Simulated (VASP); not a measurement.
## Se: relaxation of cell and atoms with PBE

The system is Se.

```
Se
1.0
     6.52770    0.00000    0.00000
     0.00000    6.52770    0.00000
     0.00000    0.00000    2.39360
Se
6
Direct
  0.17680 0.32320 0.00000
  0.32320 0.82320 0.00000
  0.82320 0.67680 0.00000
  0.67680 0.17680 0.00000
  0.00000 0.00000 0.00000
  0.50000 0.50000 0.00000
```

The cell was generated, and may not be a known phase.

| Quantity | Value |
| --- | --- |
| Program | VASP 6.6.1 |
| Task | relaxation of cell and atoms |
| Functional | PBE |
| Potentials or basis | VASP PAW PBE potentials, release 64 (Se) |
| Cutoff | 600 eV |
| k mesh | 4 × 4 × 8 |
| Occupations | gaussian, width 0.1 eV |
| Spin | no spin polarisation |
| Dipole correction | no |
| Further INCAR settings | ALGO = Normal; EDIFF = 1e-07; IBRION = 2; EDIFFG = -0.04; NSW = 90; ISIF = 3 |

```yaml
Relaxed_volume: 25.21 Å³/atom
Relaxed_cell: a = 7.490 Å, b = 7.490 Å, c = 2.696 Å, α = 90.00°, β = 90.00°, γ = 90.00°
Space_group_after_relaxing_to_0.1_Å: P4/mbm (No. 127)
Energy_gained_by_relaxing: 980.8 meV/atom
Ionic_steps: 10
Pressure_after_relaxing: 0.0 GPa
```

Stress tensor (GPa, compression positive):
```
 0.06  0.00  0.00
 0.00  0.06  0.00
 0.00  0.00 -0.12
```

Step by step:
```
step  energy change (eV)  largest force (eV/Å)  pressure (GPa)  volume (Å³)
   1              0.0000                1.1636           53.87       101.99
   2             -3.2206                0.2550           -9.17       211.69
   3             -5.7915                0.0913           -0.40       150.83
   4             -5.7940                0.1031            0.04       149.72
   5             -5.7935                0.1148            0.49       148.65
   6             -5.8721                0.0151            0.77       150.10
   7             -5.8820                0.0143            0.61       149.78
   8             -5.8820                0.0163            0.61       149.76
   9             -5.8848                0.0009           -0.11       151.54
  10             -5.8849                0.0017            0.00       151.26
```

Final structure:
```
CELL_PARAMETERS angstrom
7.49011 0.00000 0.00000
0.00000 7.49011 0.00000
0.00000 0.00000 2.69621
ATOMIC_POSITIONS crystal
Se 0.17278 0.32722 0.00000
Se 0.32722 0.82722 0.00000
Se 0.82722 0.67278 0.00000
Se 0.67278 0.17278 0.00000
Se 0.00000 0.00000 0.00000
Se 0.50000 0.50000 0.00000
```

Levels at points of the mesh, in eV from the Fermi level:
| k point | band 15 | band 16 | band 17 | band 18 | band 19 | band 20 | band 21 | band 22 |
| --- | --- | --- | --- | --- | --- | --- | --- | --- |
| (0.00, 0.00, 0.00) | -0.87 | -0.87 | 1.86 | 1.86 | 2.89 | 3.46 | 4.50 | 4.57 |
| (0.50, 0.00, 0.00) | 0.17 | 0.17 | 0.78 | 0.78 | 3.13 | 3.13 | 4.53 | 4.53 |
| (0.50, 0.50, 0.00) | -1.50 | -1.50 | 2.15 | 2.15 | 3.15 | 3.15 | 4.98 | 4.98 |
| (0.00, 0.00, 0.50) | -1.42 | -1.16 | -1.16 | -0.49 | 0.21 | 0.25 | 1.25 | 1.25 |
| (0.50, 0.00, 0.50) | -2.90 | -2.90 | -0.62 | -0.62 | 0.57 | 0.57 | 2.27 | 2.27 |
| (0.50, 0.50, 0.50) | -1.84 | -1.84 | -0.37 | -0.37 | 0.38 | 0.38 | 0.78 | 0.78 |

Run time: 6.4 min on 1 thread of AMD EPYC 9R45 96-Core Processor (Zen 5), on a shared host, peak memory 0.23 GiB.

Caveat: the volume moved by over 15 % at a fixed basis, so the end points are rough; the highest band isn't always empty, so the run may have too few bands.

Refining the calculation:

The output of the VASP run above holds a warning:

```
Your highest band is occupied at some k-points! Unless you are
performing a calculation for an insulator or semiconductor, without
unoccupied bands, you have included TOO FEW BANDS!! Please increase
the parameter NBANDS in file INCAR to ensure that the highest band
is unoccupied at all k-points. It is always recommended to include
a few unoccupied bands to accelerate the convergence of
molecular-dynamics runs (even for insulators or semiconductors),
since the presence of unoccupied bands improves wavefunction
prediction and helps to suppress 'band-crossings'.
```

With 22 bands the highest one wasn't always empty. A run without an empty band can't tell whether further states should be occupied, and if they should, its results are off.

So the calculation was run again with this line in the INCAR, and nothing else changed:

```
NBANDS = 31
```

The warning no longer appears.

|  | first run | second run |
| --- | --- | --- |
| relaxed volume per atom (Å³) | 25.21 | 25.21 |
| relaxed length of the first cell vector (Å) | 7.490 | 7.490 |
| relaxed length of the third cell vector (Å) | 2.696 | 2.696 |

Here the values hardly move, which could only be known by checking.

Both runs used VASP 6.6.1, the later one in a build with local bug fixes. The second took 6.3 min on one core of an Intel Xeon 6975P-C, on a shared host.

The run was launched with:

```sh
cat potpaw_PBE.64/Se/POTCAR > POTCAR
mpirun -np 1 vasp_std > vasp.out
```
